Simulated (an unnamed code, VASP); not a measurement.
# Cu2O (Cuprite): VASP beside the unnamed code, part 3 of 3

Aim: how closely do two programs agree when they are given the same cell, functional and k mesh? The cell is taken from a series of runs on this material, whose earlier steps may have relaxed, scaled, displaced or heated it; both programs get it as it stands.

VASP 6.6.1 and the unnamed code.

So far: Starting point; the unnamed code: zone-centre phonons, PBEsol; VASP: zone-centre phonons, PBEsol.

## Step 3: VASP: zone-centre phonons, PBEsol (continued)

Level of this step: PBEsol, no spin polarisation; plane waves and PAW (O, Cu) (VASP).

Numbers of over 12 decimals in the logs are rounded to 6 here.

Parts of OUTCAR (step 3):

```text
ion  position               nearest neighbor table
   1  0.000  0.000  0.000-   3 1.78   4 1.78   5 1.78   6 1.78
   2  0.500  0.500  0.500-   3 1.78   4 1.78   5 1.78   6 1.78
   3  0.250  0.250  0.250-   1 1.78   2 1.78
   4  0.250  0.750  0.750-   1 1.78   2 1.78
   5  0.750  0.750  0.250-   1 1.78   2 1.78
   6  0.750  0.250  0.750-   1 1.78   2 1.78

  LATTYP: Found a simple cubic cell.
 ALAT       =     4.1063506576

 Subroutine GETGRP returns: Found 48 space group operations
 (whereof 24 operations were pure point group operations)

The static configuration has the point symmetry T_d .
 The point group associated with its full space group is O_h .

 Found     35 irreducible k-points:

   k-points           NKPTS =     35   k-points in BZ     NKDIM =     35   number of bands    NBANDS=     34

   dimension x,y,z NGX =    36 NGY =   36 NGZ =   36
   dimension x,y,z NGXF=    72 NGYF=   72 NGZF=   72

   ENCUT  =  600.0 eV  44.10 Ry    6.64 a.u.   8.20  8.20  8.20*2*pi/ulx,y,z

   NELECT =      56.0000    total number of electrons

 k-points in reciprocal lattice and weights: Automatic mesh
   0.00000000  0.00000000  0.00000000       0.002
   0.12500000  0.00000000  0.00000000       0.012
   0.25000000  0.00000000  0.00000000       0.012
   0.37500000  0.00000000  0.00000000       0.012
   0.50000000  0.00000000  0.00000000       0.006
   0.12500000  0.12500000  0.00000000       0.023
   0.25000000  0.12500000  0.00000000       0.047
   0.37500000  0.12500000  0.00000000       0.047
   0.50000000  0.12500000  0.00000000       0.023
[...]
0.50000000  0.50000000  0.37500000       0.012
   0.50000000  0.50000000  0.50000000       0.002

 average (electrostatic) potential at core
       1 -71.2181       2 -71.2181       3 -64.9927       4 -64.9927       5 -64.9927
       6 -64.9927

  Total        6.2462526      6.2462526      6.2462526     -0.0000000     -0.0000000     -0.0000000
  in kB      144.5313405    144.5313405    144.5313405     -0.0000000     -0.0000000     -0.0000000
  external PRESSURE =     144.5313405 kB  Pullay stress =       0.0000000 kB

  energy-cutoff  :      600.00
  volume of cell :       69.24
[...]
2    -0.35346     0.93304    -0.35346
    3     0.35346    -0.35346     0.93304

 Eigenvectors and eigenvalues of the dynamical matrix
 ----------------------------------------------------

   1 f  =   22.709747 THz   142.689549 2PiTHz  757.515621 cm-1    93.919925 meV
             X         Y         Z           dx          dy          dz
      0.000000  0.000000  0.000000     0.057938    0.514426    0.321221
      2.053175  2.053175  2.053175     0.057938    0.514426    0.321221
      1.026588  1.026588  1.026588    -0.211006   -0.218252   -0.215185
      1.026588  3.079763  3.079763     0.181924   -0.191010   -0.187943
      3.079763  3.079763  1.026588    -0.059964   -0.067211    0.053945
      3.079763  1.026588  3.079763     0.030882   -0.039968    0.026703

   2 f  =   22.709747 THz   142.689549 2PiTHz  757.515621 cm-1    93.919925 meV
             X         Y         Z           dx          dy          dz
      0.000000  0.000000  0.000000     0.353001   -0.290995    0.402350
      2.053175  2.053175  2.053175     0.353001   -0.290995    0.402350
      1.026588  1.026588  1.026588    -0.114776   -0.104553   -0.115560
      1.026588  3.079763  3.079763    -0.062416    0.061432    0.050425
      3.079763  3.079763  1.026588     0.074413    0.084636   -0.086404
      3.079763  1.026588  3.079763    -0.251605    0.250621   -0.252388

   3 f  =   22.709747 THz   142.689549 2PiTHz  757.515621 cm-1    93.919925 meV
             X         Y         Z           dx          dy          dz
      0.000000  0.000000  0.000000    -0.493160   -0.147857    0.325738
      2.053175  2.053175  2.053175    -0.493160   -0.147857    0.325738
      1.026588  1.026588  1.026588     0.081952    0.076471    0.068953
      1.026588  3.079763  3.079763     0.165594   -0.155418   -0.162936
      3.079763  3.079763  1.026588     0.235118    0.229636   -0.232460
      3.079763  1.026588  3.079763     0.012429   -0.002253   -0.000571

   4 f  =   18.436108 THz   115.837485 2PiTHz  614.962379 cm-1    76.245583 meV
             X         Y         Z           dx          dy          dz
      0.000000  0.000000  0.000000    -0.698340    0.110856   -0.005672
      2.053175  2.053175  2.053175     0.698340   -0.110856    0.005672
      1.026588  1.026588  1.026588    -0.000000   -0.000000   -0.000000
      1.026588  3.079763  3.079763    -0.000000   -0.000000   -0.000000
      3.079763  3.079763  1.026588    -0.000000    0.000000    0.000000
      3.079763  1.026588  3.079763    -0.000000    0.000000   -0.000000

   5 f  =   18.436108 THz   115.837485 2PiTHz  614.962379 cm-1    76.245583 meV
             X         Y         Z           dx          dy          dz
      0.000000  0.000000  0.000000    -0.023264   -0.110842    0.697978
      2.053175  2.053175  2.053175     0.023264    0.110842   -0.697978
      1.026588  1.026588  1.026588    -0.000000   -0.000000   -0.000000
      1.026588  3.079763  3.079763     0.000000    0.000000   -0.000000
      3.079763  3.079763  1.026588    -0.000000   -0.000000    0.000000
      3.079763  1.026588  3.079763    -0.000000   -0.000000    0.000000

   6 f  =   18.436108 THz   115.837485 2PiTHz  614.962379 cm-1    76.245583 meV
             X         Y         Z           dx          dy          dz
      0.000000  0.000000  0.000000     0.108536    0.689511    0.113115
      2.053175  2.053175  2.053175    -0.108536   -0.689511   -0.113115
      1.026588  1.026588  1.026588     0.000000    0.000000    0.000000
      1.026588  3.079763  3.079763    -0.000000    0.000000    0.000000
      3.079763  3.079763  1.026588    -0.000000   -0.000000   -0.000000
      3.079763  1.026588  3.079763     0.000000   -0.000000    0.000000

   7 f  =   12.667053 THz    79.589442 2PiTHz  422.527410 cm-1    52.386699 meV
             X         Y         Z           dx          dy          dz
      0.000000  0.000000  0.000000    -0.000000    0.000000   -0.000000
      2.053175  2.053175  2.053175    -0.000000    0.000000   -0.000000
      1.026588  1.026588  1.026588    -0.288675   -0.288675   -0.288675
      1.026588  3.079763  3.079763    -0.288675    0.288675    0.288675
      3.079763  3.079763  1.026588     0.288675    0.288675   -0.288675
      3.079763  1.026588  3.079763     0.288675   -0.288675    0.288675

   8 f  =    3.803784 THz    23.899882 2PiTHz  126.880590 cm-1    15.731181 meV
             X         Y         Z           dx          dy          dz
      0.000000  0.000000  0.000000    -0.057901   -0.088029    0.248149
      2.053175  2.053175  2.053175    -0.057901   -0.088029    0.248149
      1.026588  1.026588  1.026588     0.206697    0.250477   -0.238029
      1.026588  3.079763  3.079763    -0.177269    0.389322   -0.099183
      3.079763  3.079763  1.026588    -0.388362   -0.344582    0.111910
      3.079763  1.026588  3.079763     0.417790   -0.205737   -0.026936

   9 f  =    3.803784 THz    23.899882 2PiTHz  126.880590 cm-1    15.731181 meV
             X         Y         Z           dx          dy          dz
      0.000000  0.000000  0.000000    -0.201223    0.178659    0.016426
      2.053175  2.053175  2.053175    -0.201223    0.178659    0.016426
      1.026588  1.026588  1.026588     0.285041   -0.266971   -0.031228
      1.026588  3.079763  3.079763    -0.182772    0.215560    0.451302
      3.079763  3.079763  1.026588     0.245651   -0.306361    0.022880
      3.079763  1.026588  3.079763    -0.143381    0.176169   -0.459651

  10 f  =    3.803784 THz    23.899882 2PiTHz  126.880590 cm-1    15.731181 meV
             X         Y         Z           dx          dy          dz
      0.000000  0.000000  0.000000    -0.169813   -0.181691   -0.104076
      2.053175  2.053175  2.053175    -0.169813   -0.181691   -0.104076
      1.026588  1.026588  1.026588    -0.299480   -0.282220   -0.395003
      1.026588  3.079763  3.079763     0.385785    0.124989    0.012207
      3.079763  3.079763  1.026588    -0.049907   -0.032647    0.447898
      3.079763  1.026588  3.079763     0.136212    0.374562    0.040689

  11 f  =    2.748380 THz    17.268583 2PiTHz   91.676101 cm-1    11.366383 meV
             X         Y         Z           dx          dy          dz
      0.000000  0.000000  0.000000    -0.000000    0.000000   -0.000000
      2.053175  2.053175  2.053175    -0.000000    0.000000   -0.000000
      1.026588  1.026588  1.026588     0.361839   -0.344640   -0.017199
      1.026588  3.079763  3.079763     0.361839    0.344640    0.017199
      3.079763  3.079763  1.026588    -0.361839    0.344640   -0.017199
      3.079763  1.026588  3.079763    -0.361839   -0.344640    0.017199

  12 f  =    2.748380 THz    17.268583 2PiTHz   91.676101 cm-1    11.366383 meV
             X         Y         Z           dx          dy          dz
      0.000000  0.000000  0.000000    -0.000000    0.000000   -0.000000
      2.053175  2.053175  2.053175    -0.000000    0.000000   -0.000000
      1.026588  1.026588  1.026588    -0.189048   -0.218838    0.407886
      1.026588  3.079763  3.079763    -0.189048    0.218838   -0.407886
      3.079763  3.079763  1.026588     0.189048    0.218838    0.407886
      3.079763  1.026588  3.079763     0.189048   -0.218838   -0.407886

  13 f  =    1.612026 THz    10.128655 2PiTHz   53.771385 cm-1     6.666799 meV
             X         Y         Z           dx          dy          dz
      0.000000  0.000000  0.000000    -0.000000    0.000000    0.000000
      2.053175  2.053175  2.053175    -0.000000    0.000000    0.000000
      1.026588  1.026588  1.026588    -0.086698    0.416391   -0.329694
      1.026588  3.079763  3.079763     0.086698    0.113827   -0.027130
      3.079763  3.079763  1.026588     0.443521   -0.113827    0.329694
      3.079763  1.026588  3.079763    -0.443521   -0.416391    0.027130
    [... 43 further lines ...]
      3.079763  3.079763  1.026588     0.204121    0.425017   -0.000318
      3.079763  1.026588  3.079763     0.203192    0.424571    0.000127

 MACROSCOPIC STATIC DIELECTRIC TENSOR IONIC CONTRIBUTION
 ------------------------------------------------------
           1.849361     0.000000    -0.000000
           0.000000     1.849361    -0.000000
          -0.000000    -0.000000     1.849361
 ------------------------------------------------------

 ELASTIC MODULI CONTR FROM IONIC RELAXATION (kBar)
 Direction    XX          YY          ZZ          XY          YZ          ZX
 --------------------------------------------------------------------------------
 XX          -0.0000      0.0000      0.0000     -0.0000      0.0000      0.0000
 YY           0.0000     -0.0000      0.0000      0.0000      0.0000     -0.0000
 ZZ           0.0000      0.0000     -0.0000     -0.0000     -0.0000     -0.0000
 XY          -0.0000      0.0000     -0.0000  -1199.4006      0.0000      0.0000
 YZ           0.0000      0.0000     -0.0000      0.0000  -1199.4006      0.0000
 ZX           0.0000     -0.0000     -0.0000      0.0000      0.0000  -1199.4006
 --------------------------------------------------------------------------------

 PIEZOELECTRIC TENSOR IONIC CONTR  for field in x, y, z        (C/m^2)
          XX          YY          ZZ          XY          YZ          ZX
  --------------------------------------------------------------------------------
  x    -0.00000     0.00000     0.00000     0.00000     0.00000     0.00000
  y    -0.00000     0.00000     0.00000     0.00000     0.00000     0.00000
  z    -0.00000     0.00000    -0.00000    -0.00000     0.00000    -0.00000
```

This run has no spin polarisation, so a moment on Cu, if there is one, isn't seen. With a direct gap this small, the dielectric response converges slowly with the mesh, so tensor and charges are uncertain; a mesh that holds the point of the least gap tends to give too large a tensor.

## Step 4: Side by side

Known differences besides the potentials themselves: fixed occupations in the unnamed code, narrow Gaussian smearing in VASP; VASP's response is taken on the typed mesh, the unnamed code refines its own for the field response alone; the data sets hold 88 valence electrons in the unnamed code (on its PAW soft_1 files) and 56 in VASP; the cutoff is 420 eV in the unnamed code and 600 eV in VASP; the unnamed code makes its cores anew for this functional, VASP keeps those of its PBE data sets. Total energies have different zeros and are not compared.

Compared:

```tsv
quantity	unnamed code	VASP	difference
ε∞ xx	11.18	12.56	-11.02 %
ε∞ yy	11.18	12.56	-11.02 %
ε∞ zz	11.18	12.56	-11.02 %
Born charge of O1 (mean of the diagonal) (e)	-1.75	-1.87	+0.12
Born charge of Cu3 (mean of the diagonal) (e)	0.88	0.93	-0.06
optical mode 1 to 3 (cm⁻¹)	56.8	53.8	+5.65 %
optical mode 4 to 5 (cm⁻¹)	92.9	91.7	+1.32 %
optical mode 6 to 8 (cm⁻¹)	131.1	126.9	+3.29 %
optical mode 9 (cm⁻¹)	413.1	422.5	-2.23 %
optical mode 10 to 12 (cm⁻¹)	605.4	615.0	-1.56 %
optical mode 13 to 15 (cm⁻¹)	743.8	757.5	-1.81 %
```

Modes are paired by rising frequency, not by their patterns, so a pair may set unlike modes beside each other; they are those without the splitting of longitudinal modes.

## Step 5: What came out

| Quantity | Value |
| --- | --- |
| difference in ε∞ xx (zone-centre phonons, PBEsol) | -11 % |

In words: The difference in ε∞ xx is -11 % (zone-centre phonons, PBEsol), beyond the 5 % picked in this series as the mark of a large difference. The data sets hold unlike numbers of valence electrons (88 in the unnamed code and 56 in VASP), so part of the differences may come from the potentials. What causes the difference of the zone-centre phonons, PBEsol pair stays open here. Such differences can come from data sets, numerical settings and the points named under the comparisons, not from the functional's error against experiment.

Measured cost of the runs behind these results (PBEsol, Cu2O, 6 atoms, k-mesh 8×8×8), on shared hosts:

| program | run | cutoff | hardware | wall time |
| --- | --- | --- | --- | --- |
| VASP | DFPT phonons and dielectric response | 600 eV | 2 MPI ranks of Intel Xeon Platinum 8375C at 2.90GHz (Ice Lake) | not given |
| unnamed code | DFPT phonons | 420 eV | 4 threads of Arm Neoverse V1 | 2.3 min |

## Rerun: too coarse a k mesh for the dielectric tensor

The dielectric tensor of VASP's phonon run of Cu2O at PBEsol comes from a 8×8×8 mesh. It converges far more slowly with the k mesh than the energy does, because the transitions with the least energy weigh most and often lie in a small part of the zone. VASP doesn't warn of that, so only denser meshes can show it.

The rerun has a denser mesh (without the modes, to save time). Changes to INCAR:

```diff
-IBRION = 8
-KPAR = 2
```

KPOINTS:

```
Automatic mesh
0
Gamma
32 32 32
0 0 0
```

VASP rounds the bands to 40 for these ranks. Before and after:

| run | k mesh | ε∞ xx | Born charge xx of the first O (e) |
| --- | --- | --- | --- |
| first run | 8×8×8 | 12.561 | -1.866 |
| the same again | 8×8×8 | 12.561 | -1.866 |
| test | 12×12×12 | 11.345 | -1.783 |
| test | 16×16×16 | 11.028 | -1.765 |
| test | 24×24×24 | 10.893 | -1.759 |
| rerun | 32×32×32 | 10.876 | -1.758 |

The last step of the series changes these results by at most 0.017 in ε∞ and 0.001 e, which is about how well the rerun is converged in this setting. The first run was on 2 MPI ranks of Intel Xeon Platinum 8375C at 2.90GHz (Ice Lake), shared host. The new runs used another build of VASP 6.6.1, and the rerun was on 8 MPI ranks of AMD EPYC (Zen 4) in a virtual machine, shared host.

ε∞ xx goes from 12.561 to 10.876 (-13.4 %) and the Born charge xx of the first O goes from -1.866 to -1.758 e (-5.8 %). The new values replace the first ones. The other numbers above are still those of the first settings.

Beside the unnamed code, whose run is unchanged and keeps its own mesh (differences are the unnamed code less VASP):

| quantity | unnamed code | VASP, first | VASP, rerun | difference, first | difference, rerun |
| --- | --- | --- | --- | --- | --- |
| ε∞ xx | 11.176 | 12.561 | 10.876 | -1.385 | +0.300 |
| mean Born charge of the first O (e) | -1.751 | -1.866 | -1.758 | +0.115 | +0.007 |
| mean Born charge of the first Cu (e) | 0.875 | 0.933 | 0.879 | -0.058 | -0.004 |

The rerun lies closer to the unnamed code in every row, so VASP's set-up was at least part of the first difference there.

[Lines on the potential files, build, host, timing and source positions are cut from VASP's logs without a mark.]

[Logs are printed without paths, hosts, clocks, repeated set-up lines and the standing remarks that a program may print on its own settings, such as how far it seeks lower states.]

[Hosts, paths, dates, database ids (printed as entryN), source tags and the programs' standing remarks are cut or masked in the printed files.]

[VASP runs that did not converge can be left out without a line of their own.]
